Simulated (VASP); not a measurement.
# SiNi3 under several levels and settings, part 3 of 3

Several runs on SiNi3, each with its own level, job or cell. Left out of this account: 1 further run (density of states: it ended without a result to show). The start is a cell from a database of measured crystal structures.

VASP 6.6.1, plane waves and PAW; the level of theory is named at each step.

So far, pressure (GPa): step 2 (reference run, PBE) -6.37; step 3 (a semilocal run for the hybrid's start, PBE) -6.11; step 4 (density, ELF and potential (revPBE + D3, cell strained), revPBE with D3) -15.8; step 5 (a single point (MS2, through ASE)) -17.1.

The database entry behind the starting cell differs from later determinations by our own check (an axis about 0.9 % long against later determinations), so it need not match the best structure at ambient conditions.

## Step 6: Relaxation driven by ASE (PBE + TS)

This step: PBE with TS, spin-polarised from a ferromagnetic start; plane waves and PAW (Ni, Si) (VASP 6.6.1).

Here ASE drives the relaxation and calls VASP for forces and stress at each step. The Tkatchenko-Scheffler scheme scales free-atom polarisabilities by Hirshfeld volumes.

The input, run.py:

```python
import numpy as np
from ase.calculators.vasp import Vasp
from ase.io import read
from ase.optimize import BFGS
from ase.filters import FrechetCellFilter

atoms = read('SiNi3.xyz')

calc = Vasp(
    xc='pbe',
    pp='PBE',
    prec='Accurate',
    encut=400,
    ediff=1e-06,
    nelm=100,
    ismear=0,
    sigma=0.1,
    lreal=False,
    algo='Normal',
    ivdw=20,
    ispin=2,
    lmaxmix=4,
    lorbit=11,
    lwave=False,
    lcharg=False,
    kpar=2,
    isif=2,
    pp_version='64',
    setups={'Ni': '', 'Si': ''},
    kpts=(6, 6, 6),
    gamma=True,
    txt='vasp.out',
    magmom=[1.0, 1.0, 1.0, 0.0],
)
atoms.calc = calc

BFGS(FrechetCellFilter(atoms)).run(fmax=0.02, steps=30)
print("cell (A, degrees):", np.round(atoms.cell.cellpar(), 4))
print("volume (A^3):", round(atoms.get_volume(), 4))
print("energy (eV):", round(atoms.get_potential_energy(), 6))
print("Fermi level (eV):", round(calc.get_fermi_level(), 4))
print("forces (eV/A):")
print(np.round(atoms.get_forces(), 4))
print("stress (GPa, Voigt, tension positive):", np.round(atoms.get_stress() * 160.21766, 3))
print("magnetic moment (muB):", round(atoms.get_magnetic_moment(), 3))
```

The input, SiNi3.xyz:

```xyz
4
Lattice="3.5420000000 0.0000000000 0.0000000000 0.0000000000 3.5420000000 0.0000000000 0.0000000000 0.0000000000 3.5420000000" Properties=species:S:1:pos:R:3 pbc="T T T"
Ni     1.7710000000      1.7710000000      0.0000000000
Ni     1.7710000000      0.0000000000      1.7710000000
Ni     0.0000000000      1.7710000000      1.7710000000
Si     0.0000000000      0.0000000000      0.0000000000
```

PAW data sets: Ni and Si (PBE family, release 64).

Run with:

```console
export ASE_VASP_COMMAND="mpirun -np 2 vasp_std"
python run.py
```

Some long numbers in the logs are rounded to 6 decimals here.

Log:

```text
Step     Time          Energy          fmax
BFGS:    0 --:--:--      -26.906644        1.432729
BFGS:    1 --:--:--      -26.985943        1.229068
BFGS:    2 --:--:--      -27.165575        0.253079
BFGS:    3 --:--:--      -27.175065        0.031273
BFGS:    4 --:--:--      -27.174987        0.000688
cell (A, degrees): [ 3.4328  3.4328  3.4328 90.     90.     90.    ]
volume (A^3): 40.4539
energy (eV): -27.170866
Fermi level (eV): 11.6479
forces (eV/A):
[[0. 0. 0.]
 [0. 0. 0.]
 [0. 0. 0.]
 [0. 0. 0.]]
stress (GPa, Voigt, tension positive): [0.011 0.011 0.011 0.    0.    0.   ]
magnetic moment (muB): 0.0
```

Elapsed: 2.3 min, on 2 MPI ranks of AMD EPYC 7R43, shared host; peak memory 0.24 GiB.

The INCAR that ASE wrote:

```
ENCUT = 400.000000
SIGMA = 0.100000
EDIFF = 1.00e-06
ALGO = Normal
GGA = PE
PREC = Accurate
ISIF = 2
ISMEAR = 0
ISPIN = 2
KPAR = 2
LMAXMIX = 4
LORBIT = 11
NELM = 100
IVDW = 20
MAGMOM = 3*1.0000 1*0.0000
LCHARG = .FALSE.
LWAVE = .FALSE.
LREAL = .FALSE.
```

The KPOINTS that ASE wrote:

```
KPOINTS created by Atomic Simulation Environment
0
Gamma
6 6 6
0 0 0
```

vasp.out (the last of its runs):

```text
[banner, memory and clock lines left out]
running    2 mpi-ranks, on    1 nodes
 distrk:  each k-point on    1 cores,    2 groups
 distr:  one band on    1 cores,    1 groups

 POSCAR found type information on POSCAR NiSi
 POSCAR found :  2 types and       4 ions
 LDA part: xc-table for (Slater+PW92), standard interpolation
 POSCAR, INCAR and KPOINTS ok, starting setup
 FFT: planning ... GRIDC
 FFT: planning ... GRID_SOFT
 FFT: planning ... GRID
 WAVECAR not read
 WARNING: random wavefunctions but no delay for mixing, default for NELMDL
 entering main loop
       N       E                     dE             d eps       ncg     rms          rms(c)
DAV:   1     0.178594502753E+03    0.17859E+03   -0.12895E+04  1848   0.162E+03
DAV:   2    -0.182958000254E+02   -0.19689E+03   -0.18685E+03  1847   0.322E+02
DAV:   3    -0.269531823094E+02   -0.86574E+01   -0.83985E+01  2092   0.915E+01
DAV:   4    -0.270993585823E+02   -0.14618E+00   -0.14594E+00  2131   0.104E+01
DAV:   5    -0.271041033388E+02   -0.47448E-02   -0.47446E-02  2172   0.182E+00    0.219E+01
DAV:   6    -0.267264528955E+02    0.37765E+00   -0.40590E+01  2117   0.112E+02    0.168E+01
DAV:   7    -0.236379434398E+02    0.30885E+01   -0.12237E+01  2108   0.617E+01    0.467E+00
DAV:   8    -0.235770184544E+02    0.60925E-01   -0.47648E-01  2037   0.566E+00    0.172E+00
DAV:   9    -0.235622665300E+02    0.14752E-01   -0.25937E-02  2473   0.228E+00    0.719E-01
DAV:  10    -0.235611309024E+02    0.11356E-02   -0.21664E-03  2429   0.471E-01    0.424E-01
DAV:  11    -0.235602285465E+02    0.90236E-03   -0.89282E-04  2346   0.460E-01    0.896E-02
DAV:  12    -0.235602731390E+02   -0.44593E-04   -0.22755E-04  2159   0.134E-01    0.456E-02
DAV:  13    -0.235602719707E+02    0.11684E-05   -0.93888E-06  2082   0.402E-02    0.161E-02
DAV:  14    -0.235602730697E+02   -0.10990E-05   -0.26805E-06  1708   0.116E-02    0.925E-03
DAV:  15    -0.235602718434E+02    0.12263E-05   -0.89056E-07  1127   0.142E-02    0.251E-03
DAV:  16    -0.235602717607E+02    0.82685E-07   -0.35273E-07   948   0.596E-03
 augmentation electrons   34.061831
 total        electrons   34.061831
 augmentation electrons  1.345842063825413E-007
 total        electrons  1.345842063825413E-007
 augmentation electrons   204.439829024025
 total        electrons   204.439829024025
 augmentation electrons   199.419408624025
 total        electrons   199.419408624025
 augmentation electrons   18.336304
 soft         electrons   15.725520
 total        electrons   34.061824
 augmentation electrons -5.900853933685124E-006
 soft         electrons -1.120576242819027E-005
 total        electrons -1.710661636187539E-005
 translations:           2           2           2
   1 F= -.27174987E+02 E0= -.27170866E+02  d E =-.824320E-02  mag=    -0.0000
```

From OUTCAR (step 6):

```text
   k-points           NKPTS =     20   k-points in BZ     NKDIM =     20   number of bands    NBANDS=     23

   ENCUT  =  400.0 eV  29.40 Ry    5.42 a.u.   5.60  5.60  5.60*2*pi/ulx,y,z

   NELECT =      34.0000    total number of electrons

 E-fermi :  11.6479

 spin component 1
 k-point     1 :       0.0000    0.0000    0.0000
  band No.  band energies     occupation
    ...
     12      10.6744      1.00000
     13      10.6744      1.00000
     14      10.9705      1.00000
     15      10.9705      1.00000
     16      11.3232      1.00000
     17      11.6706      0.37412
     18      11.6706      0.37412
     19      11.6706      0.37412
     20      17.0818      0.00000
     21      18.2701      0.00000
    ...

 k-point     2 :       0.1667    0.0000    0.0000
  band No.  band energies     occupation
    ...
     12      10.7552      1.00000
     13      10.7552      1.00000
     14      10.9052      1.00000
     15      10.9726      1.00000
     16      11.1795      1.00000
     17      11.6709      0.37213
     18      12.3483      0.00000
     19      12.3483      0.00000
     20      17.4382      0.00000
     21      18.1699      0.00000
    ...

  Hirshfeld charges:
            ion         q(e)
   ------------------------------
      1     Ni       0.03418881
      2     Ni       0.03418881
      3     Ni       0.03418881
      4     Si      -0.10256643

  Number of pair interactions contributing to vdW energy:  129664

  Edisp (eV):   -3.61472

  Total      -0.00275    -0.00275    -0.00275    -0.00000     0.00000    -0.00000
  in kB      -0.10893    -0.10893    -0.10893    -0.00000     0.00000    -0.00000
  external pressure =       -0.11 kB  Pullay stress =        0.00 kB

 POSITION                                       TOTAL-FORCE (eV/Angst)
 -----------------------------------------------------------------------------------
      1.71642      1.71642      0.00000         0.000000      0.000000      0.000000
      1.71642      0.00000      1.71642         0.000000      0.000000      0.000000
      0.00000      1.71642      1.71642         0.000000      0.000000      0.000000
      0.00000      0.00000      0.00000         0.000000      0.000000      0.000000
 -----------------------------------------------------------------------------------
    total drift:                                0.000000     -0.000000     -0.000000

  FREE ENERGIE OF THE ION-ELECTRON SYSTEM (eV)
  ---------------------------------------------------
  free  energy   TOTEN  =       -27.1749871347 eV

  energy  without entropy=      -27.1667439313  energy(sigma->0) =      -27.17086553

 magnetization (x)
# of ion       s       p       d       tot
------------------------------------------
    1       -0.000   0.000  -0.000  -0.000
    2       -0.000   0.000  -0.000  -0.000
    3       -0.000   0.000  -0.000  -0.000
    4       -0.000  -0.000   0.000  -0.000
--------------------------------------------------
tot         -0.000  -0.000  -0.000  -0.000

[... 2 parts as in an earlier step ...]

[... 18 further parts left out ...]
```

The magnetic state follows from one typed start and may not be the lowest.

Numbers from this step:

```yaml
optimizer_steps: 4
volume_after_bfgs: 10.11 Å³/atom
```

## Step 7: Equation of state by an ASE loop (PBEsol)

This step: PBEsol, spin-polarised from a ferromagnetic start; plane waves and PAW (Ni_pv, Si) (VASP 6.6.1).

An ASE loop scales the volume and fits the energies, which gives the bulk modulus from energies alone. PBEsol restores the gradient expansion of exchange and is tuned for the cells of solids.

The input, run.py:

```python
import numpy as np
from ase.calculators.vasp import Vasp
from ase.io import read
from ase.eos import EquationOfState
from ase.units import GPa

atoms = read('SiNi3.cif')

calc = Vasp(
    xc='pbesol',
    pp='PBE',
    prec='Accurate',
    encut=480,
    ediff=1e-06,
    nelm=100,
    ismear=-5,
    sigma=0.05,
    lreal=False,
    algo='Normal',
    ispin=2,
    lmaxmix=4,
    lorbit=11,
    lwave=False,
    lcharg=False,
    kpar=2,
    isif=2,
    pp_version='64',
    setups={'Ni': '_pv', 'Si': ''},
    kpts=(6, 6, 6),
    gamma=True,
    txt='vasp.out',
    magmom=[1.0, 1.0, 1.0, 0.0],
)
atoms.calc = calc

cell, volumes, energies = atoms.get_cell(), [], []
for x in [0.94, 0.96, 0.98, 1.0, 1.02, 1.04, 1.06]:
    atoms.set_cell(cell * x ** (1 / 3), scale_atoms=True)
    volumes.append(atoms.get_volume())
    energies.append(atoms.get_potential_energy())
    print(f"{x:.2f}  V = {volumes[-1]:.4f} A^3  E = {energies[-1]:.6f} eV")
v0, e0, b0 = EquationOfState(volumes, energies, eos="birchmurnaghan").fit()
print(f"V0 = {v0:.4f} A^3  E0 = {e0:.6f} eV  B0 = {b0 / GPa:.2f} GPa")
```

The input, SiNi3.cif:

```cif
data_SiNi3
_cell_length_a 3.54200000
_cell_length_b 3.54200000
_cell_length_c 3.54200000
_cell_angle_alpha 90.00000000
_cell_angle_beta 90.00000000
_cell_angle_gamma 90.00000000
_space_group_name_H-M_alt 'P1'
_space_group_name_Hall 'P 1'
_space_group_IT_number 1
loop_
_space_group_symop_operation_xyz
'x,y,z'
loop_
_atom_site_label
_atom_site_type_symbol
_atom_site_symmetry_multiplicity
_atom_site_Wyckoff_symbol
_atom_site_fract_x
_atom_site_fract_y
_atom_site_fract_z
_atom_site_occupancy
Ni1 Ni 1 a 0.5000000000 0.5000000000 0.0000000000 1
Ni2 Ni 1 a 0.5000000000 0.0000000000 0.5000000000 1
Ni3 Ni 1 a 0.0000000000 0.5000000000 0.5000000000 1
Si1 Si 1 a 0.0000000000 0.0000000000 0.0000000000 1
```

Potentials, in the order of the species: Ni_pv and Si (PBE family, release 64).

Log:

```text
<dir> UserWarning: The minimum volume of your fit is not in your volumes.  You may not have a minimum in your dataset!
  warnings.warn(
0.94  V = 41.7709 A^3  E = -26.349616 eV
0.96  V = 42.6596 A^3  E = -26.328982 eV
0.98  V = 43.5484 A^3  E = -26.285285 eV
1.00  V = 44.4371 A^3  E = -26.217952 eV
1.02  V = 45.3258 A^3  E = -26.133357 eV
1.04  V = 46.2146 A^3  E = -26.031249 eV
1.06  V = 47.1033 A^3  E = -25.914807 eV
V0 = 41.5567 A^3  E0 = -26.350350 eV  B0 = 242.08 GPa
```

Wall time 4.7 min (2 MPI ranks); peak memory 0.3 GiB; 9.1 min of CPU time.

ASE turned this into the INCAR:

```
ENCUT = 480.000000
SIGMA = 0.050000
EDIFF = 1.00e-06
ALGO = Normal
GGA = PS
PREC = Accurate
ISIF = 2
ISMEAR = -5
ISPIN = 2
KPAR = 2
LMAXMIX = 4
LORBIT = 11
NELM = 100
MAGMOM = 3*1.0000 1*0.0000
LCHARG = .FALSE.
LWAVE = .FALSE.
LREAL = .FALSE.
```

ASE turned this into the KPOINTS:

```
KPOINTS created by Atomic Simulation Environment
0
Gamma
6 6 6
0 0 0
```

vasp.out (the last of its runs):

```text
[banner, memory and clock lines left out]
running    2 mpi-ranks, on    1 nodes
 distrk:  each k-point on    1 cores,    2 groups
 distr:  one band on    1 cores,    1 groups

 POSCAR found type information on POSCAR NiSi
 POSCAR found :  2 types and       4 ions
 [... a notice as in an earlier step ...]

 LDA part: xc-table for (Slater+PW92), standard interpolation
 POSCAR, INCAR and KPOINTS ok, starting setup
 FFT: planning ... GRIDC
 FFT: planning ... GRID_SOFT
 FFT: planning ... GRID
 WAVECAR not read
 WARNING: random wavefunctions but no delay for mixing, default for NELMDL
 entering main loop
       N       E                     dE             d eps       ncg     rms          rms(c)
DAV:   1     0.615657671440E+03    0.61566E+03   -0.32935E+04  3000   0.199E+03
DAV:   2     0.158965493509E+01   -0.61407E+03   -0.59632E+03  2708   0.607E+02
DAV:   3    -0.291015213247E+02   -0.30691E+02   -0.29533E+02  3010   0.160E+02
DAV:   4    -0.298575837208E+02   -0.75606E+00   -0.74088E+00  2843   0.231E+01
DAV:   5    -0.298781040515E+02   -0.20520E-01   -0.20489E-01  3057   0.393E+00    0.211E+01
DAV:   6    -0.317808224970E+02   -0.19027E+01   -0.59905E+01  2899   0.103E+02    0.296E+01
DAV:   7    -0.259086526871E+02    0.58722E+01   -0.20688E+01  2898   0.581E+01    0.398E+00
DAV:   8    -0.259293165865E+02   -0.20664E-01   -0.57851E-01  2779   0.486E+00    0.134E+00
DAV:   9    -0.259168201360E+02    0.12496E-01   -0.30340E-02  3095   0.153E+00    0.642E-01
DAV:  10    -0.259154154906E+02    0.14046E-02   -0.16798E-03  2926   0.343E-01    0.360E-01
DAV:  11    -0.259148256305E+02    0.58986E-03   -0.55118E-04  3003   0.262E-01    0.112E-01
DAV:  12    -0.259147974245E+02    0.28206E-04   -0.85610E-05  3268   0.790E-02    0.489E-02
DAV:  13    -0.259148020717E+02   -0.46472E-05   -0.56873E-06  2336   0.240E-02    0.220E-02
DAV:  14    -0.259148060887E+02   -0.40170E-05   -0.26776E-06  2393   0.144E-02    0.554E-03
DAV:  15    -0.259148068704E+02   -0.78175E-06   -0.40349E-07  1388   0.523E-03
   1 F= -.25914807E+02 E0= -.25914807E+02  d E =0.000000E+00  mag=     0.0001
 [... a notice as in an earlier step ...]
```

From OUTCAR (step 7):

```text
   k-points           NKPTS =     20   k-points in BZ     NKDIM =     20   number of bands    NBANDS=     33

   ENCUT  =  480.0 eV  35.28 Ry    5.94 a.u.   6.45  6.45  6.45*2*pi/ulx,y,z

   NELECT =      52.0000    total number of electrons

 E-fermi :   8.2041

 spin component 1
 k-point     1 :       0.0000    0.0000    0.0000
  band No.  band energies     occupation
    ...
     21       7.3889      1.00000
     22       7.3889      1.00000
     23       7.6840      1.00000
     24       7.6840      1.00000
     25       7.9490      1.00000
     26       8.2323      0.39674
     27       8.2323      0.00000
     28       8.2323      0.00000
     29      12.2242      0.00000
     30      14.0946      0.00000
    ...

 k-point     2 :       0.1667    0.0000    0.0000
  band No.  band energies     occupation
    ...
     22       7.4993      1.00000
     23       7.6296      1.00000
     24       7.6852      1.00000
     25       7.8354      1.00000
     26       8.2327      0.67201
     27       8.8218      0.00000
     28       8.8218      0.00000
     29      12.6964      0.00000
     30      14.0690      0.00000
     31      15.1166      0.00000
    ...

  Total       -6.9431350     -6.9431350     -6.9431350      0.0000000      0.0000000     -0.0000000
  in kB     -236.1645227   -236.1645227   -236.1645227      0.0000000      0.0000000     -0.0000000
  external PRESSURE =    -236.1645227 kB  Pullay stress =       0.0000000 kB

 POSITION                                       TOTAL-FORCE (eV/Angst)
 -----------------------------------------------------------------------------------
      1.80573      1.80573      0.00000         0.000000      0.000000      0.000000
      1.80573      0.00000      1.80573         0.000000      0.000000      0.000000
      0.00000      1.80573      1.80573         0.000000      0.000000      0.000000
      0.00000      0.00000      0.00000         0.000000      0.000000      0.000000
 -----------------------------------------------------------------------------------
    total drift:                                0.000000      0.000000      0.000000

  FREE ENERGIE OF THE ION-ELECTRON SYSTEM (eV)
  ---------------------------------------------------
  free  energy   TOTEN  =       -25.9148068704 eV

  energy  without entropy=      -25.9148068704  energy(sigma->0) =      -25.91480687

[... 3 parts as in an earlier step ...]

[... 18 further parts left out ...]
```

## Step 8: Summary of results

```
pressure (PBE, 8×8×8 mesh, ferromagnetic start)                                  : -6.37 GPa
moment of the cell (PBE, 8×8×8 mesh, ferromagnetic start)                        : 0 μB
pressure (revPBE + D3, 7×6×6 mesh, cell strained, ferromagnetic start)           : -15.8 GPa (xx, yy, zz: -13.05, -16.12, -18.34)
moment of the cell (revPBE + D3, 7×6×6 mesh, cell strained, ferromagnetic start) : 0 μB
pressure (MS2, 6×6×6 mesh, ferrimagnetic start)                                  : -17.1 GPa
moment of the cell (MS2, 6×6×6 mesh, ferrimagnetic start)                        : 0 μB
volume after BFGS (PBE + TS, 6×6×6 mesh, ferromagnetic start)                    : 10.1 Å³/atom
```

**Reading.** Total energies from different functionals or data sets have different zeros and can't be compared. The k-sampling is coarse for a metal, so the Fermi level, moments, pressures and the shape of the cell carry errors. Only the typed magnetic starts were tried, so the magnetic ground state may differ and with it the other results. No search among competing phases was made, and a listed structure need not be the one stable at ambient conditions. All values are for a static lattice at zero temperature.

## Going back: the volumes don't enclose the minimum

The output of the script in step 7 has a warning from the fit:

```text
UserWarning: The minimum volume of your fit is not in your volumes.  You may not have a minimum in your dataset!
```

The volumes run from 41.77 to 47.10 Å³, and the fitted minimum lies outside them, so V0 and B0 are extrapolated. The series was run again and carried on in the same steps to smaller cells, 22 single points in all with the same INCAR and KPOINTS. As before, the given cell is only scaled. These are the seven round the lowest energy:

| volume (Å³) | energy (eV) |
| --- | --- |
| 39.1048 | -26.231452 |
| 39.9935 | -26.304288 |
| 40.8822 | -26.342547 |
| 41.7709 | -26.349616 |
| 42.6596 | -26.328982 |
| 43.5483 | -26.285289 |
| 44.4370 | -26.217961 |

A Birch-Murnaghan fit through them gives V0 = 41.55 Å³ and B0 = 238.2 GPa, where the first fit had 41.56 Å³ and 242.1 GPa. The inner five points alone give 41.53 Å³ and 238.2 GPa, which shows how firm the fit is. The first series took 4.7 min, and the extended one 4.5 min. The first run was on 2 MPI ranks of AMD EPYC 7R43 (Zen 3), shared host. The new runs used another build of VASP 6.6.1, on 2 MPI ranks of AMD EPYC (Zen 5) in a virtual machine, shared host.

[Lines on the potential files, build, host, timing and source positions are cut from VASP's logs without a mark.]

[Logs are printed without paths, hosts, clocks, repeated set-up lines and the standing remarks that a program may print on its own settings, such as how far it seeks lower states.]

[Hosts, paths, dates, database ids (printed as entryN), source tags and the programs' standing remarks are cut or masked in the printed files.]

[In band tables of VASP the shares of atoms and orbitals are scaled to a sum of 1 inside the atoms' spheres.]
